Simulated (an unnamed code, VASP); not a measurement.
## One calculation of MgO, two programs

The input INCAR:

```
PREC = Accurate
ENCUT = 600
EDIFF = 1E-7
ISMEAR = 0
SIGMA = 0.02
LREAL = F
LASPH = T
NELM = 120
ALGO = Normal
ISIF = 3
LWAVE = F
LCHARG = F
GGA = CA
IBRION = 2
NSW = 100
EDIFFG = -0.005
GGA_COMPAT = F
NELMIN = 4
```

KPOINTS

```
Automatic mesh
0
Gamma
  10 10 10
```

The input POSCAR:

```
MgO
1.0
    0.0000000000      2.1085000000      2.1085000000
    2.1085000000      0.0000000000      2.1085000000
    2.1085000000      2.1085000000      0.0000000000
Mg O
1 1
Direct
    0.0000000000      0.0000000000      0.0000000000
    0.5000000000      0.5000000000      0.5000000000
```

Input for the unnamed code:

```yaml
crystal:
  lattice:
    - [0.0, 2.1085, 2.1085]
    - [2.1085, 0.0, 2.1085]
    - [2.1085, 2.1085, 0.0]
  atoms:
    - { symbol: Mg, position: [0.0, 0.0, 0.0] }
    - { symbol: O, position: [0.5, 0.5, 0.5] }
basis:
  ecutwfc: 420
kpoints:
  mp_grid: { grid: [10, 10, 10] }
hamiltonian:
  xc: lda
scf:
  occupations: { method: gaussian, width: 0.02 }
output:
  forces: true
  stress: true
  eigenvalues: true
  write_density: true
  write_potential: true
  elf: true
  volumetric_format: npy
relax:
  adjacent_minimum: "off"
  f_tol: 0.005
  max_steps: 80
  cell: { stress_tol: 0.05 }
```

Alike in both runs: task relaxation of cell and atoms; functional LDA; k mesh 10 × 10 × 10; occupations gaussian, width 0.02 eV; no spin polarisation.

|  | VASP | unnamed code |
| --- | --- | --- |
| version | VASP 6.6.1 | unnamed code |
| potentials or method | VASP PAW LDA potentials, release 64 (Mg_sv, O), cutoff 600 eV | scalar-relativistic, plane waves, PAW |
| valence electrons in the cell | 16 | 16 |

VASP gave:

```
gap on the k mesh at the Fermi level, each at its own relaxed structure (eV) : 5.04
relaxed volume (Å³/atom)                                                     : 9.01
relaxed cell length with the largest relative difference (Å)                 : 2.943
```

Q: Estimate the unnamed code's values.

A: gap on the k mesh at the Fermi level, each at its own relaxed structure (eV): 5.03; relaxed volume (Å³/atom): 8.99; relaxed cell length with the largest relative difference (Å): 2.941.

LDA's correlation is that of Perdew and Zunger in VASP and of Perdew and Wang (1992) in the unnamed code.

Noted on VASP's run: the cutoff is short for stress, so the pressure is rough.

A closer look at the VASP input:

A setting needs another look in the VASP run above. ENCUT = 600 eV leaves little margin over the default cutoff (ENMAX) of the Mg_sv potential. An incomplete basis shows most in the stress, where it acts as a false pressure (Pulay stress), and so also in a relaxed cell. The usual choice for stresses is about 1.3 times the largest ENMAX.

The run was repeated with this line in the INCAR, all else as before:

```
ENCUT = 650
```

|  | first run | second run |
| --- | --- | --- |
| relaxed volume per atom (Å³) | 9.01 | 8.99 |
| relaxed length of the first cell vector (Å) | 2.943 | 2.941 |
| gap on the k mesh (eV) | 5.04 | 5.06 |

Here the values hardly move, which could only be known by checking.

Both runs used VASP 6.6.1, the later one in a build with local bug fixes that don't change this comparison.

Launch commands:

- VASP: `mpirun -np 1 vasp_std > vasp.out`
- unnamed code: `dft run input.yaml --threads 1 --pin off --max-ram 2560MiB --backend cpu --events-out ev --progress --plain --runs-dir out`
